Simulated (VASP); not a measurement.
# Fe3Ge with SCAN: from relaxation to properties, part 4 of 8

Wanted: the relaxed cell of Fe3Ge and its properties. The start is a cell from a database of measured crystal structures.

VASP 6.6.1, plane waves and PAW; the level of theory is named at each step.

So far, moment of the cell, from the last line of the log (μB): step 2 (relaxing cell and atoms (SCAN)) 14.8; step 4 (density, ELF and potential (SCAN)) 14.8.

### 6. Total and projected DOS (SCAN)

Level of this step: SCAN, spin-polarised from a ferromagnetic start; plane waves and PAW (Fe, Ge_d) (VASP).

A density of states needs more k-points than a total energy; ISMEAR = -5 takes tetrahedra, and LORBIT projects the states on the PAW spheres. The mesh is finer than in the run before.

Contents of INCAR:

```
SYSTEM = Fe3Ge
PREC = Accurate
ENCUT = 410
EDIFF = 1E-06
NELM = 100
ISMEAR = -5
SIGMA = 0.2
LREAL = .FALSE.
ALGO = Normal
METAGGA = SCAN
LASPH = .TRUE.
NBANDS = 72
ISPIN = 2
MAGMOM = 2.517 2.517 2.517 2.517 2.517 2.517 -0.132 -0.132
LMAXMIX = 4
LORBIT = 11
LWAVE = .FALSE.
LCHARG = .FALSE.
KPAR = 4
NEDOS = 2001
```

Contents of POSCAR:

```
Fe3Ge
1.0
    5.1242062926      0.0000000000      0.0000000000
   -2.5621031463      4.4376928237      0.0000000000
    0.0000000000      0.0000000000      4.1980405862
Fe Ge
6 2
Direct
    0.8388153241      0.6776306482      0.2500000000
    0.1611846759      0.8388153241      0.7500000000
    0.3223693518      0.1611846759      0.2500000000
    0.1611846759      0.3223693518      0.7500000000
    0.8388153241      0.1611846759      0.2500000000
    0.6776306482      0.8388153241      0.7500000000
    0.3333333333      0.6666666667      0.2500000000
    0.6666666667      0.3333333333      0.7500000000
```

Contents of KPOINTS:

```
Automatic mesh
0
Gamma
8 8 8
0 0 0
```

PAW data sets: Fe and Ge_d (PBE family, release 64).

Command:

```
$ mpirun -np 4 vasp_std
```

Output:

```text
[... set-up lines as in an earlier step ...]
 entering main loop
       N       E                     dE             d eps       ncg     rms          rms(c)
DAV:   1     0.631179779316E+03    0.63118E+03   -0.24373E+04 17944   0.210E+03
DAV:   2    -0.240432680160E+02   -0.65522E+03   -0.58712E+03 14400   0.529E+02
DAV:   3    -0.152333583947E+03   -0.12829E+03   -0.11673E+03 14552   0.164E+02
DAV:   4    -0.161493038843E+03   -0.91595E+01   -0.90781E+01 16336   0.516E+01
DAV:   5    -0.161629083156E+03   -0.13604E+00   -0.13602E+00 16064   0.680E+00    0.334E+01
DAV:   6    -0.151418729304E+03    0.10210E+02   -0.54779E+01 17312   0.758E+01    0.253E+01
DAV:   7    -0.147726745751E+03    0.36920E+01   -0.10261E+01 17200   0.334E+01    0.110E+01
DAV:   8    -0.147772342612E+03   -0.45597E-01   -0.11348E+00 16808   0.593E+00    0.498E+00
DAV:   9    -0.147737223634E+03    0.35119E-01   -0.25434E-01 16864   0.334E+00    0.177E+00
DAV:  10    -0.147751439938E+03   -0.14216E-01   -0.64268E-02 16928   0.148E+00    0.791E-01
DAV:  11    -0.147752673045E+03   -0.12331E-02   -0.23500E-02 17080   0.956E-01    0.237E-01
DAV:  12    -0.147751261016E+03    0.14120E-02   -0.42801E-03 15720   0.402E-01    0.838E-02
DAV:  13    -0.147751483267E+03   -0.22225E-03   -0.46116E-04 16040   0.116E-01    0.367E-02
DAV:  14    -0.147751187284E+03    0.29598E-03   -0.11204E-04 15440   0.583E-02    0.211E-02
DAV:  15    -0.147751120038E+03    0.67246E-04   -0.37991E-05 15688   0.359E-02    0.991E-03
DAV:  16    -0.147750980427E+03    0.13961E-03   -0.11961E-05 15464   0.192E-02    0.328E-03
DAV:  17    -0.147751003287E+03   -0.22860E-04   -0.23668E-06 13736   0.858E-03    0.130E-03
DAV:  18    -0.147751006150E+03   -0.28639E-05   -0.76195E-07 11184   0.437E-03    0.662E-04
DAV:  19    -0.147751007042E+03   -0.89140E-06   -0.49775E-07 10216   0.305E-03
   1 F= -.14775101E+03 E0= -.14775101E+03  d E =0.000000E+00  mag=    14.7994
 -----------------------------------------------------------------------------
|                                                                             |
|           W    W    AA    RRRRR   N    N  II  N    N   GGGG   !!!           |
|           W    W   A  A   R    R  NN   N  II  NN   N  G    G  !!!           |
|           W    W  A    A  R    R  N N  N  II  N N  N  G       !!!           |
|           W WW W  AAAAAA  RRRRR   N  N N  II  N  N N  G  GGG   !            |
|           WW  WW  A    A  R   R   N   NN  II  N   NN  G    G                |
|           W    W  A    A  R    R  N    N  II  N    N   GGGG   !!!           |
|                                                                             |
|     Tetrahedron method does not include variations of the Fermi             |
|     occupations, so forces and stress will be inaccurate. We suggest        |
|     using a different smearing scheme ISMEAR = 1 or 2 for metals in         |
|     relaxations.                                                            |
|                                                                             |
 -----------------------------------------------------------------------------
```

Elapsed: 7.4 min, on 4 MPI ranks of Intel Xeon Platinum 8259CL at 2.50GHz (Skylake/Cascade Lake), shared host; peak memory 1.8 GiB.

OUTCAR, selected parts (step 6):

```text
   k-points           NKPTS =     50   k-points in BZ     NKDIM =     50   number of bands    NBANDS=     72

   NELECT =      76.0000    total number of electrons

 E-fermi :   7.4109

 spin component 1
 k-point     1 :       0.0000    0.0000    0.0000
  band No.  band energies     occupation
    ...
     42       6.3220      1.00000
     43       6.3901      1.00000
     44       6.4640      1.00000
     45       7.1066      1.00000
     46       7.1066      1.00000
     47       7.9403      0.00000
     48       7.9406      0.00000
     49       9.7213      0.00000
     50      10.6674      0.00000
     51      13.4797      0.00000
    ...

 k-point     2 :       0.1250    0.0000    0.0000
  band No.  band energies     occupation
    ...
     42       6.2838      1.00000
     43       6.3701      1.00000
     44       6.3733      1.00000
     45       7.0847      1.00000
     46       7.3294      0.72910
     47       8.1867      0.00000
     48       8.6413      0.00000
     49       9.8131      0.00000
     50      10.6015      0.00000
     51      12.3335      0.00000
    ...

  Total        0.1690160      0.1690160      0.0376269      0.0000000     -0.0000000      0.0000000
  in kB        2.8366643      2.8366643      0.6315080      0.0000000     -0.0000000      0.0000000
  external PRESSURE =       2.1016122 kB  Pullay stress =       0.0000000 kB

 POSITION                                       TOTAL-FORCE (eV/Angst)
 -----------------------------------------------------------------------------------
      2.56210      3.00712      1.04951         0.000000     -0.000792      0.000000
     -1.32319      3.72240      3.14853         0.000686     -0.000396     -0.000000
      1.23892      0.71529      1.04951         0.000686      0.000396     -0.000000
      0.00000      1.43058      3.14853        -0.000000      0.000792     -0.000000
      3.88529      0.71529      1.04951        -0.000686      0.000396      0.000000
      1.32319      3.72240      3.14853        -0.000686     -0.000396      0.000000
     -0.00000      2.95846      1.04951        -0.000000      0.000000     -0.000000
      2.56210      1.47923      3.14853        -0.000000     -0.000000      0.000000
 -----------------------------------------------------------------------------------
    total drift:                               -0.000000      0.000000      0.000000

  FREE ENERGIE OF THE ION-ELECTRON SYSTEM (eV)
  ---------------------------------------------------
  free  energy   TOTEN  =      -147.7510070419 eV

  energy  without entropy=     -147.7510070419  energy(sigma->0) =     -147.75100704

 magnetization (x)
# of ion       s       p       d       tot
------------------------------------------
    1       -0.002  -0.022   2.546   2.522
    2       -0.002  -0.022   2.546   2.522
    3       -0.002  -0.022   2.546   2.522
    4       -0.002  -0.022   2.546   2.522
    5       -0.002  -0.022   2.546   2.522
    6       -0.002  -0.022   2.546   2.522
    7       -0.008  -0.125   0.006  -0.127
    8       -0.008  -0.125   0.006  -0.127
--------------------------------------------------
tot         -0.030  -0.379  15.286  14.878

[... 7 parts as in an earlier step ...]

[... 14 further parts left out ...]
```

With tetrahedra the forces and stress of a metal are not exact derivatives of the energy.

This step gave:

| Quantity | Value |
| --- | --- |
| SCF cycles | 19 |
| irreducible k-points | 50 |
| free energy (TOTEN) | -147.7510 eV |
| Fermi energy | 7.411 eV |
| pressure | 0.2102 GPa |
| moment of the cell, from the last line of the log | 14.80 μB |
| DOS at the Fermi level | 5.361 states/eV/cell |

The density of states has structure finer than the step of the table below, so its rows give means over 0.5 eV, whole bins alone (the curve runs from -12.0 to 4.89 eV). Peaks (eV: height): total down -1.79: 9.63, 1.55: 10.0, 1.93: 13.2, 2.08: 11.3; total up -3.92: 12.4, -3.69: 11.0, -3.16: 13.3, -2.17: 18.0; Fe d up -3.92: 10.5, -3.69: 9.38, -3.16: 11.5, -2.17: 16.9; Fe d down -1.79: 7.45, 1.55: 9.05, 1.93: 12.4, 2.08: 10.7; Fe p up -5.13: 0.430, -4.83: 0.584, -3.92: 0.437, -3.16: 0.551.

States under -12.0 eV and over 4.9 eV are left out. Table of density of states by energy, zero at the Fermi level; means over each step; 7 of 12 lines; values in states/eV/cell:

```csv
energy (eV),total down,total up,Fe d up,Fe d down,Fe p up,Fe p down,Ge p up
-11.5,0.511,0.666,0.0191,0.00612,0.0492,0.0296,0.00620
-11.0,0.610,0.624,0.0360,0.0123,0.0545,0.0458,0.00553
-10.5,0.685,1.57,0.148,0.0251,0.146,0.0602,0.00995
-10.0,1.35,0.452,0.0790,0.0753,0.0291,0.127,0.00147
-9.5,0.433,0,0,0.0437,0,0.0310,0
-9.0,0.0382,0,0,0.00539,0,0.00173,0
-8.5,0,0,0,0,0,0,0
-8.0,0,0.0249,0.00193,0,0.00160,0,0.00369
-7.5,0.0400,0.419,0.0537,0.00183,0.0312,0.00296,0.0633
-7.0,0.369,1.42,0.256,0.0249,0.113,0.0323,0.228
-6.5,1.21,1.74,0.527,0.112,0.131,0.113,0.264
-6.0,0.979,1.40,0.548,0.127,0.107,0.102,0.203
-5.5,1.37,2.77,1.48,0.230,0.188,0.147,0.327
-5.0,0.948,5.74,3.77,0.186,0.380,0.114,0.440
-4.5,1.05,3.20,2.30,0.246,0.185,0.138,0.176
-4.0,1.95,7.26,6.09,0.537,0.260,0.263,0.0806
-3.5,2.00,6.23,5.36,0.817,0.233,0.226,0.0893
-3.0,3.42,7.74,6.81,1.68,0.261,0.403,0.115
-2.5,3.05,8.96,8.20,1.75,0.186,0.296,0.0436
-2.0,4.73,8.79,7.98,3.55,0.234,0.338,0.0476
-1.5,5.21,3.79,3.30,4.07,0.163,0.350,0.0437
-1.0,4.83,4.07,3.67,3.95,0.118,0.253,0.0676
-0.5,4.57,1.90,1.40,3.79,0.130,0.239,0.128
0.0,2.43,1.86,1.21,2.09,0.163,0.0617,0.181
0.5,2.56,1.51,0.805,2.22,0.179,0.0714,0.202
1.0,4.82,1.24,0.573,4.30,0.179,0.106,0.201
1.5,7.58,0.863,0.340,6.90,0.140,0.137,0.155
2.0,10.3,0.805,0.301,9.61,0.124,0.117,0.153
2.5,2.98,0.571,0.187,2.51,0.0905,0.133,0.0752
3.0,2.99,1.20,0.345,2.19,0.224,0.182,0.170
3.5,1.59,1.03,0.285,0.962,0.197,0.145,0.159
4.0,1.04,0.730,0.196,0.550,0.129,0.141,0.128
4.5,1.43,0.722,0.183,0.634,0.134,0.213,0.116
```

The finer mesh and the other smearing move the Fermi level by -0.05 eV from the 5×5×5 run, a small shift, which tests the Fermi level alone. Of the states within 0.3 eV of the Fermi level, the largest shares in the PAW spheres are Fe d 77 %, Ge p 6 % and Fe p 5 %. The rest lies in smaller channels or between the spheres.

### 7. Band structure (SCAN + SOC)

This step: SCAN, spin-orbit coupling, spin-polarised from a ferromagnetic start; plane waves and PAW (Fe, Ge_d) (VASP 6.6.1).

Levels along the symmetry lines show where the bands peak and cross; KPOINTS_OPT computes them in the converged potential. Spin-orbit coupling needs spinors and the noncollinear program, where each band holds one electron.

Contents of INCAR:

```
SYSTEM = Fe3Ge
PREC = Accurate
ENCUT = 410
EDIFF = 1E-06
NELM = 100
ISMEAR = 1
SIGMA = 0.2
LREAL = .FALSE.
ALGO = Normal
METAGGA = SCAN
LASPH = .TRUE.
LNONCOLLINEAR = .TRUE.
MAGMOM = 0 0 2.517 0 0 2.517 0 0 2.517 0 0 2.517 0 0 2.517 0 0 2.517 0 0 -0.132 0 0 -0.132
NBANDS = 94
GGA_COMPAT = .FALSE.
LSORBIT = .TRUE.
LORBMOM = .TRUE.
ISYM = -1
LMAXMIX = 4
LORBIT = 11
LWAVE = .FALSE.
LCHARG = .FALSE.
KPAR = 4
```

POSCAR is that of step 6.

Contents of KPOINTS:

```
Automatic mesh
0
Gamma
4 4 4
0 0 0
```

Contents of KPOINTS_OPT:

```
Line mode
12
Line-mode
Reciprocal
  0.00000000   0.00000000   0.00000000 GAMMA
  0.50000000   0.00000000   0.00000000 M

  0.50000000   0.00000000   0.00000000 M
  0.33333333   0.33333333   0.00000000 K

  0.33333333   0.33333333   0.00000000 K
  0.00000000   0.00000000   0.00000000 GAMMA

  0.00000000   0.00000000   0.00000000 GAMMA
  0.00000000   0.00000000   0.50000000 A

  0.00000000   0.00000000   0.50000000 A
  0.50000000   0.00000000   0.50000000 L

  0.50000000   0.00000000   0.50000000 L
  0.33333333   0.33333333   0.50000000 H

  0.33333333   0.33333333   0.50000000 H
  0.00000000   0.00000000   0.50000000 A

  0.50000000   0.00000000   0.50000000 L
  0.50000000   0.00000000   0.00000000 M

  0.33333333   0.33333333   0.00000000 K
  0.33333333   0.33333333   0.50000000 H
```

Command:

```
$ mpirun -np 4 vasp_ncl
```

Output:

```text
[... set-up lines as in an earlier step ...]
 entering main loop
       N       E                     dE             d eps       ncg     rms          rms(c)
DAV:   1     0.803647428642E+03    0.80365E+03   -0.25707E+04 13048   0.328E+03
DAV:   2     0.560621582872E+02   -0.74759E+03   -0.72503E+03 12032   0.849E+02
DAV:   3    -0.138406585721E+03   -0.19447E+03   -0.17839E+03 12032   0.310E+02
DAV:   4    -0.160642842162E+03   -0.22236E+02   -0.21272E+02 16798   0.108E+02
[...]
DAV:  94    -0.147828550652E+03    0.24356E-04   -0.14530E-03 12068   0.217E-01    0.160E-02
DAV:  95    -0.147828585788E+03   -0.35136E-04   -0.20071E-03 12080   0.262E-01    0.181E-02
DAV:  96    -0.147828860206E+03   -0.27442E-03   -0.46949E-03 12080   0.352E-01    0.377E-02
 hard stop encountered!  aborting job ...
 -----------------------------------------------------------------------------
|                                                                             |
|           W    W    AA    RRRRR   N    N  II  N    N   GGGG   !!!           |
|           W    W   A  A   R    R  NN   N  II  NN   N  G    G  !!!           |
|           W    W  A    A  R    R  N N  N  II  N N  N  G       !!!           |
|           W WW W  AAAAAA  RRRRR   N  N N  II  N  N N  G  GGG   !            |
|           WW  WW  A    A  R   R   N   NN  II  N   NN  G    G                |
|           W    W  A    A  R    R  N    N  II  N    N   GGGG   !!!           |
|                                                                             |
|     The electronic self-consistency was not achieved in the given           |
|     number of steps (NELM). The forces and other quantities evaluated       |
|     might not be reliable so examine the results carefully. If you find     |
|     spurious results, we suggest increasing NELM, if you were close to      |
|     convergence or switching to a different ALGO or adjusting the           |
|     density mixing parameters otherwise.                                    |
|                                                                             |
 -----------------------------------------------------------------------------

 soft stop encountered!  aborting job ...
```

Run time: 1.5 h. Hardware: 4 MPI ranks.

The run was stopped at its time limit, by a STOPCAR file.

At the end rms(c) stands at 4e-03, with no steady fall over the second half of the cycles shown.

The electronic loop had stalled, so mixing, ALGO or the starting state must change; more time alone may not help.

### Going back to the run that failed

The band run in step 7 didn't reach self-consistency before its time ran out. Late in its longest cycle it stood at:

```text
DAV:  94    -0.147828550652E+03    0.24356E-04   -0.14530E-03 12068   0.217E-01    0.160E-02
DAV:  95    -0.147828585788E+03   -0.35136E-04   -0.20071E-03 12080   0.262E-01    0.181E-02
DAV:  96    -0.147828860206E+03   -0.27442E-03   -0.46949E-03 12080   0.352E-01    0.377E-02
```

The first run and the new tries:

| run | outcome | wall time |
| --- | --- | --- |
| first run | out of time | 1.5 h |
| the same settings | not converged after 100 cycles | 12 min |
| more electronic steps | not converged after 400 cycles | 50 min |
| gentler mixing of the density and more electronic steps | not converged after 400 cycles | 55 min |
| direct minimisation of the orbitals in place of density mixing and more electronic steps | converged after 64 cycles | 17 min |

The first run was on 4 MPI ranks of Intel Xeon Platinum 8259CL at 2.50GHz (Skylake/Cascade Lake), shared host. The new runs used another build of VASP 6.6.1, on 32 MPI ranks of AMD EPYC (Zen 4) in a virtual machine, shared host. The input that worked differs from the first in these lines:

```diff
-NELM = 100
+NELM = 400
-ALGO = Normal
+ALGO = All
-KPAR = 4
+KPAR = 32
+ISEARCH = 1
```

KPAR shares the k points among the ranks. Started by `mpirun -np 32 vasp_ncl`, it ends with:

```text
SDA:  64    -0.147828368254E+03    0.12551E-08   -0.59854E-06  6016   0.223E-04   0.171E-04
 gam= 0.000 g(H,U,f)=  0.207E-04 0.134E-05 0.283E-06 ort(H,U,f) = 0.148E-04 0.173E-05 0.650E-06
 gam= 0.000 trial= 0.100  step=  0.0491 mean=  0.1002
 final diagonalization occupied
   1 F= -.14782837E+03 E0= -.14783116E+03  d E =0.838433E-02  mag=     0.0004     0.0012    14.8241
```

Among its results: energy -147.8312 eV; no gap; pressure 0.26 GPa; moment of the cell 14.824 μB. A cycle that is hard to converge can have several self-consistent states close together, and this doesn't show that it found the lowest.

[end of part 4 of 8]

[Lines on the potential files, build, host, timing and source positions are cut from VASP's logs without a mark.]

[Logs are printed without paths, hosts, clocks, repeated set-up lines and the standing remarks that a program may print on its own settings, such as how far it seeks lower states.]

[Hosts, paths, dates, database ids (printed as entryN), source tags and the programs' standing remarks are cut or masked in the printed files.]

[In band tables of VASP the shares of atoms and orbitals are scaled to a sum of 1 inside the atoms' spheres.]
